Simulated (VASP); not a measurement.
# InSb3 (Fm-3m) in VASP: a series of runs

InSb3 is run at these levels: PBE; tasks: relaxation of cell and atoms, single point.

Program: VASP 6.6.1. These are calculated values, not measurements. Logs are shortened: lines on timing, memory, paths and dates and some standing lists are left out, and cuts for length are marked.

## 1. The cell of the first run

The structure is cubic, space group Fm-3m (No. 225). The conventional cell has a = 7.630 Å, b = 7.630 Å, c = 7.630 Å, α = 90.00°, β = 90.00°, γ = 90.00°. Within 4.3 Å of In (site symmetry m-3m) lie 14 Sb at 3.30 to 3.81 Å. Within 4.3 Å of Sb (site symmetry m-3m) lie 8 Sb at 3.30 Å and 6 In at 3.81 Å. Within 4.3 Å of Sb (site symmetry -43m) lie 4 In at 3.30 Å and 10 Sb at 3.30 to 3.82 Å.

## 2. Relaxation of cell and atoms, PBE

Contents of INCAR:

```
PREC = Accurate
ENCUT = 500
EDIFF = 1E-7
ISMEAR = 1
SIGMA = 0.02
LREAL = F
LASPH = T
NELM = 120
ALGO = Normal
ISIF = 3
LWAVE = F
LCHARG = F
GGA = PE
IBRION = 2
NSW = 80
EDIFFG = -0.03
GGA_COMPAT = F
NELMIN = 4
```

Contents of KPOINTS:

```
regular mesh
0
Gamma
  4 4 4
```

Contents of POSCAR:

```
InSb3
1.0
    0.0000000000      3.8150000000      3.8150000000
    3.8150000000      0.0000000000      3.8150000000
    3.8150000000      3.8150000000      0.0000000000
In Sb
1 3
Direct
    0.0000000000      0.0000000000      0.0000000000
    0.5000000000      0.5000000000      0.5000000000
    0.2500000000      0.2500000000      0.2500000000
    0.7500000000      0.7500000000      0.7500000000
```

Potentials or basis: VASP PAW PBE potentials, release 64 (In_d, Sb).

Command:

```bash
$ cat potpaw_PBE.64/In_d/POTCAR potpaw_PBE.64/Sb/POTCAR > POTCAR
$ mpirun -np 1 vasp_std > vasp.out
```

OUTCAR:

```text
PREC = Accurate
   ENCUT = 500
   EDIFF = 1E-7
   ISMEAR = 1
   LREAL = F
   LASPH = T
   NELM = 120
   ISIF = 3
   GGA = PE
   IBRION = 2
   NSW = 80
   EDIFFG = -0.03
   NELMIN = 4

 ion  position               nearest neighbor table
   1  0.000  0.000  0.000-   3 3.30   4 3.30   4 3.30   4 3.30   4 3.30   3 3.30   3 3.30   3 3.30
                             2 3.81   2 3.81   2 3.81   2 3.81   2 3.81   2 3.81
   2  0.500  0.500  0.500-   3 3.30   4 3.30   3 3.30   3 3.30   3 3.30   4 3.30   4 3.30   4 3.30
                             1 3.81   1 3.81   1 3.81   1 3.81   1 3.81   1 3.81
   3  0.250  0.250  0.250-   1 3.30   2 3.30   1 3.30   1 3.30   1 3.30   2 3.30   2 3.30   2 3.30

   4  0.750  0.750  0.750-   1 3.30   2 3.30   2 3.30   2 3.30   2 3.30   1 3.30   1 3.30   1 3.30

  LATTYP: Found a face centered cubic cell.
 ALAT       =     7.6300000000

  Lattice vectors:

 A1 = (   0.0000000000,   3.8150000000,   3.8150000000)
 A2 = (   3.8150000000,   0.0000000000,   3.8150000000)
 A3 = (   3.8150000000,   3.8150000000,   0.0000000000)

Analysis of symmetry for initial positions (statically):
=====================================================================
 Subroutine PRICEL returns:
 Original cell was already a primitive cell.

 Routine SETGRP: Setting up the symmetry group for a
 face centered cubic supercell.

 Subroutine GETGRP returns: Found 48 space group operations
 (whereof 48 operations were pure point group operations)
 out of a pool of 48 trial point group operations.

The static configuration has the point symmetry O_h .

Analysis of symmetry for dynamics (positions and initial velocities):
=====================================================================
 Subroutine PRICEL returns:
 Original cell was already a primitive cell.

 Routine SETGRP: Setting up the symmetry group for a
 face centered cubic supercell.

 Subroutine GETGRP returns: Found 48 space group operations
 (whereof 48 operations were pure point group operations)
 out of a pool of 48 trial point group operations.

The dynamic configuration has the point symmetry O_h .

 Subroutine INISYM returns: Found 48 space group operations
 (whereof 48 operations are pure point group operations),
 and found     1 'primitive' translations

----------------------------------------------------------------------------------------

                                     Primitive cell

  volume of cell :     111.0487

  direct lattice vectors                    reciprocal lattice vectors
     0.000000000  3.815000000  3.815000000    -0.131061599  0.131061599  0.131061599
     3.815000000  0.000000000  3.815000000     0.131061599 -0.131061599  0.131061599
     3.815000000  3.815000000  0.000000000     0.131061599  0.131061599 -0.131061599

  length of vectors
     5.395224740  5.395224740  5.395224740     0.227005348  0.227005348  0.227005348

  position of ions in fractional coordinates (direct lattice)
     0.000000000  0.000000000  0.000000000
     0.500000000  0.500000000  0.500000000
     0.250000000  0.250000000  0.250000000
     0.750000000  0.750000000  0.750000000

  ion indices of the primitive-cell ions
   primitive index   ion index
                 1           1
                 2           2
                 3           3
                 4           4

----------------------------------------------------------------------------------------

 KPOINTS: regular mesh

Automatic generation of k-mesh.
 Grid dimensions read from file:
 generate k-points for:    4    4    4

 Generating k-lattice:

  Cartesian coordinates                     Fractional coordinates (reciprocal lattice)
    -0.032765400  0.032765400  0.032765400     0.250000000  0.000000000  0.000000000
     0.032765400 -0.032765400  0.032765400     0.000000000  0.250000000  0.000000000
     0.032765400  0.032765400 -0.032765400     0.000000000  0.000000000  0.250000000

  Length of vectors
     0.056751337  0.056751337  0.056751337

  Shift w.r.t. Gamma in fractional coordinates (k-lattice)
     0.000000000  0.000000000  0.000000000

 Subroutine IBZKPT returns following result:
 ===========================================

 Found      8 irreducible k-points:

 Following reciprocal coordinates:
            Coordinates               Weight
  0.000000  0.000000  0.000000      1.000000
  0.250000  0.000000  0.000000      8.000000
  0.500000  0.000000  0.000000      4.000000
  0.250000  0.250000  0.000000      6.000000
  0.500000  0.250000  0.000000     24.000000
 -0.250000  0.250000  0.000000     12.000000
  0.500000  0.500000  0.000000      3.000000
 -0.250000  0.500000  0.250000      6.000000
   k-points           NKPTS =      8   k-points in BZ     NKDIM =      8   number of bands    NBANDS=     18
   number of dos      NEDOS =    301   number of ions     NIONS =      4
   total plane-waves  NPLWV =  64000
   dimension x,y,z NGX =    40 NGY =   40 NGZ =   40
   dimension x,y,z NGXF=    80 NGYF=   80 NGZF=   80
   ions per type =               1   3
   NGX,Y,Z   is equivalent  to a cutoff of  12.33, 12.33, 12.33 a.u.
   NGXF,Y,Z  is equivalent  to a cutoff of  24.65, 24.65, 24.65 a.u.
 SYSTEM =  unknown system
   PREC   = accura    normal or accurate (medium, high low for compatibility)
   ISTART =      0    job   : 0-new  1-cont  2-samecut
   ICHARG =      2    charge: 1-file 2-atom 10-const
   ISPIN  =      1    spin polarized calculation?
   LNONCOLLINEAR =      F non collinear calculations
   LSORBIT =      F    spin-orbit coupling
   LASPH  =      T    aspherical Exc in radial PAW
   ENCUT  =  500.0 eV  36.75 Ry    6.06 a.u.   9.84  9.84  9.84*2*pi/ulx,y,z
   NELM   =    120;   NELMIN=  4; NELMDL= -5     # of ELM steps
   EDIFF  = 0.1E-06   stopping-criterion for ELM
   LREAL  =      F    real-space projection
   EDIFFG = -.3E-01   stopping-criterion for IOM
   NSW    =     80    number of steps for IOM
   IBRION =      2    ionic relax: 0-MD 1-quasi-New 2-CG
   NFREE  =      1    steps in history (QN), initial steepest desc. (CG)
   ISIF   =      3    stress and relaxation
   ISYM   =      2    0-nonsym 1-usesym 2-fastsym
   POTIM  = 0.5000    time-step for ionic-motion
   TEBEG  =    0.0;   TEEND  =   0.0 temperature during run
   PSTRESS=    0.0 pullay stress
   NELECT =      28.0000    total number of electrons
   NUPDOWN=      -1.0000    fix difference up-down
   EMIN   =  10.00;   EMAX   =-10.00  energy-range for DOS
   EFERMI =   0.00;   METHOD = LEGACY
   ISMEAR =     1;   SIGMA  =   0.02  broadening in eV -4-tet -1-fermi 0-gaus
   EFERMI_NEDOS =   21; number of points for ismear=-14 and -15
   IALGO  =     38    algorithm
   IMIX   =      4    mixing-type and parameters
     AMIX     =   0.40;   BMIX     =  1.00
     AMIX_MAG =   1.60;   BMIX_MAG =  1.00
  volume/ion in A,a.u.               =      27.76       187.35
  Fermi-wavevector in a.u.,A,eV,Ry     =   1.034244  1.954438 14.553614  1.069660
  Thomas-Fermi vector in A             =   2.168530
   LORBIT       =      0    0 simple, 1 ext, 2 COOP (PROOUT), +10 PAW based schemes
   GGA     = PE    functional components
   LHFCALC =     F    Hartree Fock is set to
   AEXX    =    0.0000 exact exchange contribution
   IVDW    =     0    specifies the selected vdW correction
   LEPSILON=     F    determine dielectric tensor
   LRPA    =     F    only Hartree local field effects (RPA)
 conjugate gradient relaxation of ions
 non-spin polarized calculation
 Methfessel and Paxton  Order N= 1 SIGMA  =   0.02
  energy-cutoff  :      500.00
  volume of cell :      111.05
 maximum number of plane-waves:      2840
   NGX = 19   NGY = 19   NGZ = 19

--------------------------------------- Ionic step        1  -------------------------------------------

 number of electron      27.9999995 magnetization

 Free energy of the ion-electron system (eV)
  ---------------------------------------------------
  ext. energy  EPLUGINS =         0.00000000
  ---------------------------------------------------
  free energy    TOTEN  =       -14.03219490 eV

  energy without entropy =      -14.03027524  energy(sigma->0) =      -14.03155502

------------------------ aborting loop because EDIFF is reached ----------------------------------------

  FORCE on cell =-STRESS in cart. coord.  units (eV):
  Direction    XX          YY          ZZ          XY          YZ          ZX
  --------------------------------------------------------------------------------------
  -------------------------------------------------------------------------------------
  Total       -1.6530638     -1.6530638     -1.6530638      0.0000000      0.0000000     -0.0000000
  in kB      -23.8499012    -23.8499012    -23.8499012      0.0000000      0.0000000     -0.0000000
  external PRESSURE =     -23.8499012 kB  Pullay stress =       0.0000000 kB

 VOLUME and BASIS-vectors are now :
 -----------------------------------------------------------------------------
  energy-cutoff  :      500.00
  volume of cell :      111.05
      direct lattice vectors                 reciprocal lattice vectors
     0.000000000  3.815000000  3.815000000    -0.131061599  0.131061599  0.131061599
     3.815000000  0.000000000  3.815000000     0.131061599 -0.131061599  0.131061599
     3.815000000  3.815000000  0.000000000     0.131061599  0.131061599 -0.131061599
[... 39 lines left out ...]
 POSITION                                       TOTAL-FORCE (eV/Angst)
 -----------------------------------------------------------------------------------
      3.73894      3.73894      7.47788        -0.000000     -0.000000     -0.000000
      3.73894      3.73894      3.73894        -0.000000     -0.000000     -0.000000
      1.86947      1.86947      1.86947         0.000000     -0.000000      0.000000
      5.60841      5.60841      5.60841        -0.000000      0.000000      0.000000
 -----------------------------------------------------------------------------------
    total drift:                               -0.000000     -0.000000      0.000000

  FREE ENERGIE OF THE ION-ELECTRON SYSTEM (eV)
  ---------------------------------------------------
  free  energy   TOTEN  =       -14.0678870850 eV

  energy  without entropy=      -14.0658910349  energy(sigma->0) =      -14.06722173

--------------------------------------- Ionic step        3  -------------------------------------------

 number of electron      27.9999996 magnetization

 Free energy of the ion-electron system (eV)
  ---------------------------------------------------
  ext. energy  EPLUGINS =         0.00000000
  ---------------------------------------------------
  free energy    TOTEN  =       -14.07153462 eV

  energy without entropy =      -14.06990040  energy(sigma->0) =      -14.07098988

 E-fermi :   8.3363     XC(G=0): -10.2864

 val. band max:        8.3230194554   @ k =   0.5000   0.0000   0.0000
 cond. band min:       8.3387054007   @ k =   0.5000   0.2500   0.0000
 fundamental gap:      0.0156859453
 Fermi energy:         8.3362981162

 k-point     1 :       0.0000    0.0000    0.0000
  band No.  band energies     occupation
      1      -6.1714      2.00000
      2      -6.1714      2.00000
      3      -6.1714      2.00000
      4      -6.1360      2.00000
      5      -6.1360      2.00000
      6      -4.1194      2.00000
[... 10 lines left out ...]
     17       7.6201      2.00000
     18       7.6201      2.00000
[... 167 lines left out ...]
 POSITION                                       TOTAL-FORCE (eV/Angst)
 -----------------------------------------------------------------------------------
      0.00000      0.00000     -0.00000        -0.000000     -0.000000     -0.000000
      3.75576      3.75576      3.75576        -0.000000     -0.000000     -0.000000
      1.87788      1.87788      1.87788        -0.000000      0.000000     -0.000000
      5.63365      5.63365      5.63365         0.000000     -0.000000      0.000000
 -----------------------------------------------------------------------------------
    total drift:                               -0.000000      0.000000      0.000000

  FREE ENERGIE OF THE ION-ELECTRON SYSTEM (eV)
  ---------------------------------------------------
  free  energy   TOTEN  =       -14.0715346190 eV

  energy  without entropy=      -14.0699004032  energy(sigma->0) =      -14.07098988

 reached required accuracy - stopping structural energy minimisation
```

Wall time 1.9 min (1 thread of Intel Xeon 8259CL, shared host); peak memory 0.22 GiB.

Results:

- Free energy: -14.0715 eV
- Relaxed volume: 26.49 Å³/atom
- Relaxed cell: a = 5.311 Å, b = 5.311 Å, c = 5.311 Å, α = 60.00°, β = 60.00°, γ = 60.00°
- Space group after relaxing (to 0.1 Å): Fm-3m (No. 225)
- Energy gained by relaxing: 9.8 meV/atom
- Ionic steps: 3
- Pressure after relaxing: 0.1 GPa

Step by step:
| step | energy change (eV) | largest force (eV/Å) | pressure (GPa) | volume (Å³) |
| --- | --- | --- | --- | --- |
| 1 | 0.0000 | 0.0000 | -2.38 | 111.05 |
| 2 | -0.0357 | 0.0000 | 0.75 | 104.54 |
| 3 | -0.0393 | 0.0000 | 0.08 | 105.96 |

Final structure:
```
CELL_PARAMETERS angstrom
0.00000 3.75576 3.75576
3.75576 0.00000 3.75576
3.75576 3.75576 0.00000
ATOMIC_POSITIONS crystal
In 0.00000 0.00000 0.00000
Sb 0.50000 0.50000 0.50000
Sb 0.25000 0.25000 0.25000
Sb 0.75000 0.75000 0.75000
```

Caveat: the highest band isn't always empty, so the run may have too few bands; spin-orbit coupling is left out, which moves the levels of the heavy elements.

## 3. Single point, PBE

This run uses another cell than the first one, of 26.18 Å³/atom.

Contents of INCAR:

```
SYSTEM = InSb3
PREC = Accurate
ENCUT = 500
EDIFF = 1E-6
ISMEAR = 1
SIGMA = 0.02
LREAL = .FALSE.
LASPH = .TRUE.
NELM = 120
ALGO = Normal
ISIF = 2
LWAVE = .FALSE.
LCHARG = .FALSE.
GGA = PE
NBANDS = 22
GGA_COMPAT = .FALSE.
```

Contents of KPOINTS:

```
Automatic mesh
0
G
  4 4 4
  0 0 0
```

Contents of POSCAR:

```
InSb3
1.0
    0.0000000000      3.7412540153      3.7412540153
    3.7412540153      0.0000000000      3.7412540153
    3.7412540153      3.7412540153      0.0000000000
In Sb
1 3
Direct
    0.0000000000      0.0000000000      0.0000000000
    0.5000000000      0.5000000000      0.5000000000
    0.2500000000      0.2500000000      0.2500000000
    0.7500000000      0.7500000000      0.7500000000
```

Potentials or basis: VASP PAW PBE potentials, release 64 (In_d, Sb).

Command:

```bash
$ cat potpaw_PBE.64/In_d/POTCAR potpaw_PBE.64/Sb/POTCAR > POTCAR
$ mpirun -np 1 vasp_std > vasp.out
```

It took 24 s on 1 thread of Intel Xeon 8481C, shared host; peak memory 0.24 GiB.

Results (log left out):

```yaml
Free_energy: -14.0680 eV
Pressure: 0.7 GPa
Band_gap_on_the_k_mesh: zero (bands 14 and 15 overlap by 3.36 eV)
```

Levels at points of the mesh, in eV from the Fermi level:
```
           k point  band 10  band 11  band 12  band 13  band 14  band 15  band 16  band 17  band 18  band 19
(0.00, 0.00, 0.00)    -2.60    -2.60    -2.51    -2.51    -2.51    -2.13    -0.74    -0.74    -0.74     3.42
(0.50, 0.00, 0.00)    -3.58    -3.58    -2.74    -2.74    -0.16     0.00     1.99     1.99     3.09     3.09
(0.50, 0.50, 0.00)    -5.29    -5.29     0.47     0.95     0.95     1.43     1.82     1.88     1.88     4.29
```

Caveat: the k points lie up to 0.36 Å⁻¹ apart, too coarse for converged energies and pressures of a metal; spin-orbit coupling is left out, which moves the levels of the heavy elements.

## 4. Single point, PBE

This run uses another cell than the first one, of 26.58 Å³/atom.

Contents of INCAR:

```
ALGO = Normal
EDIFF = 1E-6
ENCUT = 500
GGA = PE
GGA_COMPAT = False
ISIF = 2
ISMEAR = 1
LASPH = True
LCHARG = False
LREAL = False
LWAVE = False
NBANDS = 22
NELM = 120
PREC = Accurate
SIGMA = 0.02
```

Contents of KPOINTS:

```
k-points
0
Gamma
  4 4 4
```

Contents of POSCAR:

```
InSb3
1.0
    0.0000000000      3.7601495581      3.7601495581
    3.7601495581      0.0000000000      3.7601495581
    3.7601495581      3.7601495581      0.0000000000
In Sb
1 3
Direct
    0.0000000000      0.0000000000      0.0000000000
    0.5000000000      0.5000000000      0.5000000000
    0.2500000000      0.2500000000      0.2500000000
    0.7500000000      0.7500000000      0.7500000000
```

Potentials or basis: VASP PAW PBE potentials, release 64 (In_d, Sb).

Command:

```bash
$ cat potpaw_PBE.64/In_d/POTCAR potpaw_PBE.64/Sb/POTCAR > POTCAR
$ mpirun -np 1 vasp_std > vasp.out
```

OUTCAR:

```text
EDIFF = 1E-6
   ENCUT = 500
   GGA = PE
   ISIF = 2
   ISMEAR = 1
   LASPH = True
   LREAL = False
   NELM = 120
   PREC = Accurate

 ion  position               nearest neighbor table
   1  0.000  0.000  0.000-   4 3.26   4 3.26   4 3.26   3 3.26   4 3.26   3 3.26   3 3.26   3 3.26
                             2 3.76   2 3.76   2 3.76   2 3.76   2 3.76   2 3.76
   2  0.500  0.500  0.500-   3 3.26   3 3.26   3 3.26   3 3.26   4 3.26   4 3.26   4 3.26   4 3.26
[... 387 lines left out ...]
  Direction    XX          YY          ZZ          XY          YZ          ZX
  --------------------------------------------------------------------------------------
  -------------------------------------------------------------------------------------
  Total       -0.0687654     -0.0687654     -0.0687654     -0.0000000      0.0000000      0.0000000
  in kB       -1.0361803     -1.0361803     -1.0361803     -0.0000000      0.0000000      0.0000000
  external PRESSURE =      -1.0361803 kB  Pullay stress =       0.0000000 kB

 VOLUME and BASIS-vectors are now :
 -----------------------------------------------------------------------------
  energy-cutoff  :      500.00
  volume of cell :      106.33
      direct lattice vectors                 reciprocal lattice vectors
     0.000000000  3.760149558  3.760149558    -0.132973434  0.132973434  0.132973434
     3.760149558  0.000000000  3.760149558     0.132973434 -0.132973434  0.132973434
     3.760149558  3.760149558  0.000000000     0.132973434  0.132973434 -0.132973434

 POSITION                                       TOTAL-FORCE (eV/Angst)
 -----------------------------------------------------------------------------------
      0.00000      0.00000      0.00000        -0.000000      0.000000      0.000000
      3.76015      3.76015      3.76015        -0.000000      0.000000      0.000000
      1.88007      1.88007      1.88007        -0.000000     -0.000000     -0.000000
      5.64022      5.64022      5.64022         0.000000      0.000000      0.000000
 -----------------------------------------------------------------------------------
    total drift:                               -0.000000      0.000000      0.000000

  FREE ENERGIE OF THE ION-ELECTRON SYSTEM (eV)
  ---------------------------------------------------
  free  energy   TOTEN  =       -14.0709338601 eV

  energy  without entropy=      -14.0694276514  energy(sigma->0) =      -14.07043179
```

Wall time 27 s (1 thread of Intel Xeon (Emerald Rapids), shared host); peak memory 0.24 GiB.

What came out:

- Free energy: -14.0709 eV
- Pressure: -0.1 GPa
- Band gap on the k mesh: zero (bands 14 and 15 overlap by 3.38 eV)

Levels at points of the mesh, in eV from the Fermi level:
| k point | band 10 | band 11 | band 12 | band 13 | band 14 | band 15 | band 16 | band 17 | band 18 | band 19 |
| --- | --- | --- | --- | --- | --- | --- | --- | --- | --- | --- |
| (0.00, 0.00, 0.00) | -2.55 | -2.55 | -2.44 | -2.44 | -2.44 | -2.18 | -0.71 | -0.71 | -0.71 | 3.45 |
| (0.50, 0.00, 0.00) | -3.51 | -3.51 | -2.68 | -2.68 | -0.19 | -0.02 | 1.98 | 1.98 | 3.09 | 3.09 |
| (0.50, 0.50, 0.00) | -5.20 | -5.20 | 0.43 | 0.93 | 0.93 | 1.37 | 1.77 | 1.87 | 1.87 | 4.25 |

Caveat: the k points lie up to 0.36 Å⁻¹ apart, too coarse for converged energies and pressures of a metal; spin-orbit coupling is left out, which moves the levels of the heavy elements.

## 5. Overview

| task | cell | gap on the mesh (eV) | pressure (GPa) |
| --- | --- | --- | --- |
| relaxation of cell and atoms | relaxed from a = 5.395 Å, angles 60.0°, 4 atoms | - | 0.1 |
| single point | a = 5.291 Å, angles 60.0°, 4 atoms | none | 0.7 |
| single point | a = 5.318 Å, angles 60.0°, 4 atoms | none | -0.1 |

Alike in all rows: level PBE; potentials or basis VASP PAW PBE potentials, release 64 (In_d, Sb); no spin polarisation; k mesh 4 × 4 × 4; cutoff (eV) 500; smearing methfessel-paxton 0.02 eV.

Caveats: some runs use coarse meshes; spin-orbit coupling is left out, which moves the levels of the heavy elements; the highest band isn't always empty, so the run may have too few bands (at least some runs).

Absolute energies hang on the potentials; compare differences alone.

The gap in the log of VASP goes by the Fermi energy; the results here count the filled bands.

Follow-up:

There is a warning in the output of one of the VASP runs behind these results (InSb3, PBE, 4×4×4 mesh):

```
Your highest band is occupied at some k-points! Unless you are
performing a calculation for an insulator or semiconductor, without
unoccupied bands, you have included TOO FEW BANDS!! Please increase
the parameter NBANDS in file INCAR to ensure that the highest band
is unoccupied at all k-points. It is always recommended to include
a few unoccupied bands to accelerate the convergence of
molecular-dynamics runs (even for insulators or semiconductors),
since the presence of unoccupied bands improves wavefunction
prediction and helps to suppress 'band-crossings'.
```

With 18 bands the highest one wasn't always empty. A run without an empty band can't tell whether further states should be occupied, and if they should, its results are off.

So the calculation was run again with this line in the INCAR, and nothing else changed:

```
NBANDS = 26
```

The warning no longer appears.

|  | first run | second run |
| --- | --- | --- |
| energy per atom, σ → 0 (eV) | -3.5177 | -3.5177 |
| relaxed volume per atom (Å³) | 26.49 | 26.49 |
| relaxed length of the first cell vector (Å) | 5.311 | 5.311 |

Here the values hardly move, which could only be known by checking.

Both runs used VASP 6.6.1, the later one in a build with local bug fixes. The second took 54 s on one core of an Intel Xeon 6975P-C, on a shared host.
